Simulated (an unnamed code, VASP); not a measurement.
# PtSe2: VASP beside the unnamed code, part 2 of 2

Aim: how closely do two programs agree when they are given the same cell, functional and k mesh? The cell is taken from a series of runs on this material, whose earlier steps may have relaxed, scaled, displaced or heated it; both programs get it as it stands.

VASP 6.6.1 and the unnamed code.

So far: The starting structure; VASP: zone-centre phonons, PBE, pair 1.

**3. The unnamed code: zone-centre phonons, PBE, pair 1**

Level of this step: the unnamed code beside VASP: Kohn-Sham DFT, plane waves, PBE (unnamed code).

The unnamed code runs on its PAW soft_1 files.

The same cell, functional and mesh now go to the unnamed code, which takes its cutoff from its data sets.

Contents of input.yaml:

```yaml
crystal:
  lattice:
    - [3.785637032, 0.0, 0.0]
    - [-1.892818516, 3.2459978606, 0.0]
    - [0.0, 0.0, 29.9272]
  atoms:
    - { symbol: Pt, position: [0.0, 0.0, 0.3341441899] }
    - { symbol: Se, position: [0.3343382757, 0.6686765513, 0.3775074526] }
    - { symbol: Se, position: [0.6656617243, 0.3313234487, 0.2907809272] }
  periodic: [true, true, false]
kpoints:
  mp_grid: { grid: [9, 9, 1] }
hamiltonian:
  xc: pbe
  pseudopotentials: { kind: paw, paw: { folder: soft_1 } }
scf:
  occupations: { method: fixed }
output:
  eigenvalues: true
phonons:
  method: dfpt
```

The run is started by

```console
> dft run input.yaml --threads 4 --pin off --max-ram 16384MiB --backend cpu --events-out ev --progress --plain --runs-dir out
```

Numbers of over 12 decimals in the logs are rounded to 6 here.

Log:

```text
Warning: crystal.symmetry: narrowed to the stabiliser of the run's FFT grids — unitary ops 4 → 2. A phonons.method: dfpt run fills in the rows of the dynamical matrix that it does not solve by its symmetry operations, which is exact only for operations that map its FFT grids onto themselves: filled in by any other, the frequencies could depend on the order in which like atoms are typed, or, by more than the grids' own error, on where the crystal sits among the grids' points. Excluded: 2 operations. The run can therefore solve more perturbations, solve them on more k-points, or both, and cost more. [rest of the remark cut]
Engine: dft, aarch64-unknown-linux-gnu
Pseudopotentials: kind: paw
Pseudopotential: Pt, paw, valence charge 18, recommended cutoff 420 eV (normal), soft_1/Pt.paw
Pseudopotential: Se, paw, valence charge 16, recommended cutoff 420 eV (normal), soft_1/Se.paw
Functional definition: PBE
  parameter kappa = 0.804
  parameter beta = 0.066725
  exchange = pbe_x(kappa = kappa, mu = beta*pi^2/3)
  correlation = pbe_c(beta = beta)
Crystal: 3 atoms, lattice volume = 367.751 Å³
Basis set: ecut = 420 eV, 7209 PW (Γ), exchange–correlation on 54×54×432 points (8 copies of the dense FFT grid, shifted against one another)
Bands: 30, of which v1, the nominal top of the filled ones, is band 25 counted from 1 (24 counted from 0)
Symmetry: 4 space group operations
k-points: 25 of 81 (irreducible under 2 space group operations, time reversal used)
Non-local potential: Pt, projectors of the file, l = 0: 3, l = 1: 2, l = 2: 2, l = 3: 1
Non-local potential: Se, projectors of the file, l = 0: 2, l = 1: 2, l = 2: 3, l = 3: 1
PAW form: soft (Blöchl's): semilocal exchange-correlation on the pseudo side does not see the compensation charge
PAW one-centre angular grid: Pt, 590 points (default); XC on 64 Gauss nodes
PAW one-centre angular grid: Se, 590 points (default); XC on 64 Gauss nodes
Initial density: superposition of atomic densities (neutral atoms: chi_scale 0, normalization atom)
Initial wavefunctions: pseudopotential atomic-orbital guess
Functional: x = pbe(κ = 0.804, μ = 0.219515), c = pbe(β = 0.066725)
SCF iter   1: F=—  HF=-23464.885875 eV  |F-HF|=—  |Δ(HF+E_count)|=         —  Δρ=3.35e-2  dr2=4.59e0  ethr=3.10e-3  ⟨swp⟩=6.1  Hψ=3122  notcnv=0  defer=73
preconditioner: auto → Resta (q_TF=auto, 1.956 Å⁻¹)  ε∞=2.0  [insulator: Δε(μ)=1.578 eV  Ē_g=9.219 eV  n_scr=36 (ndim 8)  ℏωp=9.1 eV  f_vac=0.788  ε∞_Penn≈2.0  vacuum switching on, ρ_ref=6.2e-3 e/Å³]
SCF iter   2: F=—  HF=-23464.752888 eV  |F-HF|=—  |Δ(HF+E_count)|=   1.33e-1  Δρ=2.18e-2  dr2=3.57e0  ethr=3.10e-3  ⟨swp⟩=4.2  Hψ=2031  notcnv=0  defer=75
SCF iter   3: F=—  HF=-23464.085261 eV  |F-HF|=—  |Δ(HF+E_count)|=   6.68e-1  Δρ=8.02e-3  dr2=9.51e-2  ethr=3.10e-3  ⟨swp⟩=3.0  Hψ=1530  notcnv=0  defer=75
SCF iter   4: F=—  HF=-23464.068537 eV  |F-HF|=—  |Δ(HF+E_count)|=   1.67e-2  Δρ=7.42e-4  dr2=1.41e-3  ethr=1.90e-4  ⟨swp⟩=3.0  Hψ=1495  notcnv=0  defer=75
SCF iter   5: F=—  HF=-23464.068247 eV  |F-HF|=—  |Δ(HF+E_count)|=   2.90e-4  Δρ=2.41e-4  dr2=1.55e-4  ethr=2.82e-6  ⟨swp⟩=4.2  Hψ=1955  notcnv=0  defer=75
SCF iter   6: F=—  HF=-23464.068318 eV  |F-HF|=—  |Δ(HF+E_count)|=   7.10e-5  Δρ=6.34e-5  dr2=1.77e-5  ethr=3.11e-7  ⟨swp⟩=3.9  Hψ=1613  notcnv=0  defer=75
SCF iter   7: F=—  HF=-23464.068328 eV  |F-HF|=—  |Δ(HF+E_count)|=   1.04e-5  Δρ=1.77e-5  dr2=1.45e-6  ethr=3.55e-8  ⟨swp⟩=2.6  Hψ=1335  notcnv=0  defer=75
SCF iter   8: F=—  HF=-23464.068427 eV  |F-HF|=—  |Δ(HF+E_count)|=   9.90e-5  Δρ=6.52e-6  dr2=1.14e-7  ethr=2.89e-9  ⟨swp⟩=4.0  Hψ=1851  notcnv=0  defer=75
SCF iter   9: F=—  HF=-23464.068427 eV  |F-HF|=—  |Δ(HF+E_count)|=   6.49e-8  Δρ=1.85e-6  dr2=1.70e-8  ethr=2.28e-10  ⟨swp⟩=3.0  Hψ=1490  notcnv=0  defer=75
SCF iter  10: F=—  HF=-23464.068427 eV  |F-HF|=—  |Δ(HF+E_count)|=   4.54e-9  Δρ=2.59e-7  dr2=4.86e-10  ethr=3.40e-11  ⟨swp⟩=3.2  Hψ=1338  notcnv=0  defer=75
SCF iter  11: F=-23464.068427 eV  HF=-23464.068427 eV  |F-HF|=4.37e-11  |Δ(HF+E_count)|=  2.04e-10  Δρ=6.58e-8  dr2=2.13e-11  ethr=1.00e-12  ⟨swp⟩=27.0  Hψ=7521  notcnv=0
SCF 1 converged in 11 iterations: F = -23464.068427 eV  dr2 = 2.13e-11
  greatest PAW one-centre occupation: 1.000 electrons in one spin orbital (limit 2), on the Pt atom at site 0 (counted from 0), in its partial waves of l = 0
DFPT response loops at Γ: preconditioner auto → none (the input reference at scf.mixing.eps_inf says where Resta's filter doesn't serve); β = 0.50; Broyden in place of MSR1
SCF converged after 11 iterations
Free energy (F): -23464.068427 eV
Harris-Foulkes:  -23464.068427 eV  (|F-HF|=4.37e-11)
Internal energy: -23464.068427 eV  (E = F + TS)
E sigma→0 (E₀):  -23464.068427 eV
Fermi energy:    -5.734711 eV
--- Per-component energies (eV) ---
  E_band       = -1846.844472
  E_kinetic    = 815.162022
  E_local      = -120731.393501  (includes V_loc(G=0)·N_el)
  E_nonlocal   = -504.439972
  E_hartree    = 59859.882425
  E_xc         = -401.562579
  E_vxc        = -450.812000  (∫ρ·V_xc dr)
  E_paw        = -13744.497345  (= ΣΔE_a)
  E_vpaw       = -695.126495  (= ΣTr[D̂ρ^β])
  E_aug_tail   = 0.000363  (compensation charges beyond the density's cutoff)
  E_ewald      = 51242.780159
  E_smearing   = -0.000000  (= −TS)
  E_closure    = 0.000000  (closes the sum)
  Σ components = -23464.068427   (vs F -23464.068427, Δ=0.00e0)
--- Band table (eV; the first three rows and the last of 25) ---
  k-point 0: bands = [... 21 lower, -6.8928, -6.2565, -5.8026, -5.7347, -2.8111, -2.8095, -1.2332 (-1.2332°), -0.4656, ... 1 higher]
  k-point 1: bands = [... 21 lower, -7.3076, -6.0348, -5.8092, -5.7997, -3.5532, -2.9888, -0.7892 (-0.7894°), -0.2511, ... 1 higher]
  k-point 2: bands = [... 21 lower, -7.7991, -6.1212, -6.0354, -5.8014, -4.3575, -3.1932, -0.0883 (-0.0886°), 0.0582, ... 1 higher]
  k-point 24: bands = [... 21 lower, -7.9225, -7.2453, -6.9907, -5.9730, -4.1363, -3.6209, 0.3601 (0.3601°), 0.9222, ... 1 higher]
  ° read free of the cell's end (the report's vacuum.weakly_bound_levels)
--- Phonons (Γ-DFPT): 9 representative perturbations + reference, on 25 of 81 k-points (Σ response iterations 41) ---
  ASR residual: 2.995e-4 → 0.000e0 eV/Å²; symmetrization residual: 4.931e-5 eV/Å²
  The last average, over the group as it would stand without the narrowing to the FFT grids, took up to 1.903e-5 eV/Å² of the zone centre's force constants
  ASR residual per site (eV/Å²): 2.99e-4 8.17e-5 8.52e-5
  Γ frequencies (cm⁻¹): 0.00 0.00 0.00 168.81 170.25 195.59 210.26 212.32 221.75
  non-analytic LO–TO correction: not included (Born effective charges unavailable; polar crystals: no LO–TO splitting at Γ)
```

Wall time 76 s (4 threads of Arm Neoverse V2, shared host); peak memory 1.4 GiB.

**4. Side by side**

Known differences besides the potentials themselves: fixed occupations in the unnamed code, narrow Gaussian smearing in VASP; the unnamed code cuts the interaction across the vacuum, VASP repeats the sheet with a dipole correction (LDIPOL); the data sets hold 50 valence electrons in the unnamed code (on its PAW soft_1 files) and 22 in VASP; the cutoff is 420 eV in the unnamed code and 500 eV in VASP. Total energies have different zeros and are not compared.

The two programs side by side:

| quantity | unnamed code | VASP | difference |
| --- | --- | --- | --- |
| optical mode 1 (cm⁻¹) | 168.8 | 168.9 | -0.03 % |
| optical mode 2 (cm⁻¹) | 170.2 | 170.2 | +0.05 % |
| optical mode 3 (cm⁻¹) | 195.6 | 196.0 | -0.22 % |
| optical mode 4 (cm⁻¹) | 210.3 | 210.6 | -0.18 % |
| optical mode 5 (cm⁻¹) | 212.3 | 212.7 | -0.17 % |
| optical mode 6 (cm⁻¹) | 221.8 | 223.0 | -0.58 % |

Modes are paired by rising frequency, not by their patterns, so a pair may set unlike modes beside each other; they are those without the splitting of longitudinal modes. Where the cell holds vacuum, a pressure given here is an average over it and none of the material.

**5. The unnamed code: zone-centre phonons, PBE, pair 2**

Second derivatives magnify differences that forces hide, and they need a tight electronic threshold.

The cell is taken from a series of runs on this material, whose earlier steps may have relaxed, scaled, displaced or heated it; both programs get it as it stands.

input.yaml, the sections that differ from step 3:

```yaml
crystal:
  lattice:
    - [3.7481554773, 0.0, 0.0]
    - [-1.8740777386, 3.2784578392, 0.0]
    - [0.0, 0.0, 29.9272]
  atoms:
    - { symbol: Pt, position: [0.0, 0.0, 0.3341441899] }
    - { symbol: Se, position: [0.3323386061, 0.6646772122, 0.3775074884] }
    - { symbol: Se, position: [0.6676613939, 0.3353227878, 0.2907808914] }
  periodic: [true, true, false]
# kpoints, hamiltonian, scf, output, phonons: as in step 3
```

Log:

```text
[...]
Crystal: 3 atoms, lattice volume = 367.751 Å³
Basis set: ecut = 420 eV, 7221 PW (Γ), exchange–correlation on 54×54×432 points (8 copies of the dense FFT grid, shifted against one another)
Bands: 30, of which v1, the nominal top of the filled ones, is band 25 counted from 1 (24 counted from 0)
Symmetry: 4 space group operations
[...]
k-point 24: bands = [... 21 lower, -7.8617, -7.2915, -6.9859, -5.9567, -4.1587, -3.5637, 0.2720 (0.2721°), 0.9268, ... 1 higher]
  ° read free of the cell's end (the report's vacuum.weakly_bound_levels)
[...]
ASR residual: 3.212e-4 → 0.000e0 eV/Å²; symmetrization residual: 2.487e-5 eV/Å²
[...]
ASR residual per site (eV/Å²): 3.21e-4 9.09e-5 9.77e-5
  Γ frequencies (cm⁻¹): 0.00 0.00 0.00 168.84 170.23 195.59 210.24 212.34 221.74
[...]
[key lines of the parts left out:]
SCF converged after 11 iterations
Free energy (F): -23464.068424 eV
Fermi energy:    -5.734842 eV
```

The job ended after 78 s (4 threads of Arm Neoverse V2, shared host; peak memory 1.4 GiB).

**6. VASP: zone-centre phonons, PBE, pair 2**

The same cell, functional and mesh now go to VASP, with its own data sets.

Contents of INCAR:

```
SYSTEM = PtSe2
PREC = Accurate
ENCUT = 500
EDIFF = 1E-08
NELM = 120
ISMEAR = 0
SIGMA = 0.01
LREAL = .FALSE.
ALGO = Normal
GGA = PE
NBANDS = 17
LASPH = .TRUE.
LORBIT = 11
LWAVE = .FALSE.
LCHARG = .FALSE.
ISIF = 2
LDIPOL = .TRUE.
IDIPOL = 3
DIPOL = 0.5 0.5 0.334
LVHAR = .TRUE.
IBRION = 8
GGA_COMPAT = .FALSE.
EFERMI = MIDGAP
NELMDL = -8
KPAR = 2
```

Contents of POSCAR:

```
PtSe2
1.0
    3.7481554773      0.0000000000      0.0000000000
   -1.8740777386      3.2784578392      0.0000000000
    0.0000000000      0.0000000000     29.9272000000
Pt Se
1 2
Direct
    0.0000000000      0.0000000000      0.3341441899
    0.3323386061      0.6646772122      0.3775074884
    0.6676613939      0.3353227878      0.2907808914
```

Contents of KPOINTS:

```
Automatic mesh
0
Gamma
9 9 1
0 0 0
```

PAW data sets: Pt and Se (PBE family, release 64).

The run is started by

```console
> mpirun -np 2 vasp_std
```

Log:

```text
[... set-up lines as in an earlier step ...]
 entering main loop
       N       E                     dE             d eps       ncg     rms          rms(c)
DAV:   1     0.172320305014E+03    0.17232E+03   -0.65045E+03   850   0.868E+02
DAV:   2     0.515478722295E+01   -0.16717E+03   -0.15870E+03  1455   0.151E+02
DAV:   3    -0.148315523333E+02   -0.19986E+02   -0.19747E+02  1070   0.686E+01
DAV:   4    -0.151416946260E+02   -0.31014E+00   -0.30937E+00  1131   0.102E+01
[...]
DAV:  30    -0.142933873402E+02   -0.56761E-07   -0.14023E-09   798   0.199E-04    0.115E-04
DAV:  31    -0.142933873559E+02   -0.15706E-07    0.62285E-10   884   0.726E-05    0.409E-05
DAV:  32    -0.142933873623E+02   -0.63817E-08    0.76809E-10   822   0.346E-05
   1 F= -.14293387E+02 E0= -.14293387E+02  d E =0.000000E+00
 Linear response reoptimize wavefunctions to high precision
DAV:   1    -0.142933873650E+02   -0.27626E-08    0.80543E-10   815   0.126E-05
DAV:   2    -0.142933873651E+02   -0.51841E-10    0.81529E-10   884   0.413E-06
 Linear response DOF=           6
 Linear response progress:
[...]
RMM:   9    -0.755656660739E-01    0.12479E-06    0.66633E-09  1559   0.123E-04    0.383E-05
RMM:  10    -0.755656023481E-01    0.63726E-07    0.10312E-09  1541   0.768E-05    0.140E-05
RMM:  11    -0.755655996230E-01    0.27250E-08   -0.13011E-08  1569   0.338E-05    0.495E-06
 first order change of Fermi-energy  -0.91872E+00
 force on displaced ion       2 direction 2 :  -0.000  -7.704   0.037
 Linear response progress:
  Degree of freedom:   6/  6
       N       E                     dE             d eps       ncg     rms          rms(c)
RMM:   1    -0.119461680829E+00   -0.11946E+00    0.22920E-02  2277   0.154E+00
RMM:   2    -0.110014823933E+00    0.94469E-02   -0.44537E-03  1488   0.392E-01    0.237E-01
RMM:   3    -0.108212030071E+00    0.18028E-02   -0.13823E-02  1550   0.423E-01    0.219E-01
RMM:   4    -0.106052915237E+00    0.21591E-02   -0.16746E-03  1484   0.171E-01    0.829E-02
[...]
RMM:  23    -0.106395456618E+00   -0.54655E-07    0.57654E-10  1473   0.154E-05    0.208E-07
RMM:  24    -0.106395473215E+00   -0.16597E-07    0.55365E-09  1384   0.147E-05    0.112E-07
RMM:  25    -0.106395480281E+00   -0.70659E-08    0.69739E-09  1372   0.147E-05    0.888E-08
 first order change of Fermi-energy   0.30991E+00
 force on displaced ion       2 direction 3 :   0.000   0.038  -9.697
 Linear response finished
```

OUTCAR, selected parts (step 6):

```text
  Total       -0.1678856     -0.5715018     -0.0174042     -0.0000000      0.0007255      0.0000000
  in kB       -0.7314265     -2.4898600     -0.0758249     -0.0000000      0.0031609      0.0000000
  external PRESSURE =      -1.0990371 kB  Pullay stress =       0.0000000 kB

 POSITION                                       TOTAL-FORCE (eV/Angst)
 -----------------------------------------------------------------------------------
      0.00000      0.00000     10.00000         0.000000     -0.000000      0.000000
      0.00000      2.17912     11.29774         0.000000      0.000296     -0.001395
      1.87408      1.09934      8.70226        -0.000000     -0.000296      0.001395
 -----------------------------------------------------------------------------------
    total drift:                               -0.000000      0.000001     -0.000035

[... 1 part as in an earlier step ...]

[... 1 further part left out ...]
```

**7. Differences**

What differs besides the data sets and the points named for the pairs above, as far as they apply: the data sets hold 50 valence electrons in the unnamed code (on its PAW soft_1 files) and 22 in VASP. Total energies have different zeros and are not compared.

Both answers:

| quantity | unnamed code | VASP | difference |
| --- | --- | --- | --- |
| optical mode 1 (cm⁻¹) | 168.8 | 168.9 | -0.01 % |
| optical mode 2 (cm⁻¹) | 170.2 | 170.2 | +0.04 % |
| optical mode 3 (cm⁻¹) | 195.6 | 196.0 | -0.21 % |
| optical mode 4 (cm⁻¹) | 210.2 | 210.7 | -0.21 % |
| optical mode 5 (cm⁻¹) | 212.3 | 212.7 | -0.16 % |
| optical mode 6 (cm⁻¹) | 221.7 | 223.0 | -0.58 % |

Modes are paired by rising frequency, not by their patterns, so a pair may set unlike modes beside each other; they are those without the splitting of longitudinal modes. Where the cell holds vacuum, a pressure given here is an average over it and none of the material.

**8. Summary of results**

```
r.m.s. difference of the optical zone-centre modes, each program's sorted by frequency (zone-centre phonons, PBE, pair 1) : 0.59 cm⁻¹
difference in optical mode 6 (zone-centre phonons, PBE, pair 1)                                                           : -0.6 %
r.m.s. difference of the optical zone-centre modes, each program's sorted by frequency (zone-centre phonons, PBE, pair 2) : 0.60 cm⁻¹
difference in optical mode 6 (zone-centre phonons, PBE, pair 2)                                                           : -0.6 %
```

The r.m.s. difference of the optical zone-centre modes, each program's sorted by frequency is 0.59 cm⁻¹ (zone-centre phonons, PBE, pair 1). The data sets hold unlike numbers of valence electrons (50 in the unnamed code and 22 in VASP), so part of the differences may come from the potentials. Among the rows given in per cent, the largest difference of the zone-centre phonons, PBE, pair 1 pair is in optical mode 6, -0.6 %. Among the rows given in per cent, the largest difference of the zone-centre phonons, PBE, pair 2 pair is in optical mode 6, -0.6 %. Such differences can come from data sets, numerical settings and the points named under the comparisons, not from the functional's error against experiment.

**Rerun: the dipole correction in a response run**

The input of VASP's phonon run in step 6 combines linear response (IBRION = 8) with the dipole correction (LDIPOL). VASP doesn't warn of that, but in this version the combination can spoil the modes that move atoms along the normal.

The rerun leaves the dipole correction out. Changes to INCAR:

```diff
-LDIPOL = .TRUE.
-IDIPOL = 3
-DIPOL = 0.5 0.5 0.334
-LVHAR = .TRUE.
-KPAR = 2
+KPAR = 4
```

KPAR shares the k points among the ranks. Before and after:

| run | LDIPOL |
| --- | --- |
| first run | on |
| rerun | off |
| finite displacements | on |

The modes in cm⁻¹, with imaginary ones negative and each column sorted, so that a row need not be the same vibration throughout:

| no. | first run | rerun | finite displacements | unnamed code, unchanged |
| --- | --- | --- | --- | --- |
| 1 | -4.1 | -0.1 | 0.0 | 0.0 |
| 2 | -0.1 | 0.0 | 0.0 | 0.0 |
| 3 | 0.0 | 0.0 | 0.0 | 0.0 |
| 4 | 168.9 | 168.9 | 168.8 | 168.8 |
| 5 | 170.2 | 170.2 | 170.2 | 170.2 |
| 6 | 196.0 | 195.8 | 195.8 | 195.6 |
| 7 | 210.7 | 210.7 | 210.7 | 210.2 |
| 8 | 212.7 | 212.7 | 212.7 | 212.3 |
| 9 | 223.0 | 222.2 | 222.2 | 221.7 |

Finite displacements (IBRION = 6) are an independent check, and do work with the dipole correction. Row by row, the rerun and that check differ by at most 0.1 cm⁻¹. The first run was on 2 MPI ranks of Intel Xeon 6975P-C (Granite Rapids), shared host. The new runs used another build of VASP 6.6.1, on 4 MPI ranks of AMD EPYC (Zen 3) in a virtual machine, shared host.

Other runs of this study shared this setting, and were rerun too (modes are numbered from the lowest):

| run | quantity | first | rerun |
| --- | --- | --- | --- |
| PBE phonon run, first cell vector 3.786 Å | mode 1 (cm⁻¹) | -4.1 | 0.0 |
|  | mode 9 (cm⁻¹) | 223.0 | 222.2 |

Row by row, the first run and the rerun differ by at most 4.0 cm⁻¹. Row by row, the rerun and the unnamed code differ by at most 0.5 cm⁻¹. The other numbers above are still those of the first settings.

[Lines on the potential files, build, host, timing and source positions are cut from VASP's logs without a mark.]

[Logs are printed without paths, hosts, clocks, repeated set-up lines and the standing remarks that a program may print on its own settings, such as how far it seeks lower states.]

[Hosts, paths, dates, database ids (printed as entryN), source tags and the programs' standing remarks are cut or masked in the printed files.]

[VASP runs that did not converge can be left out without a line of their own.]
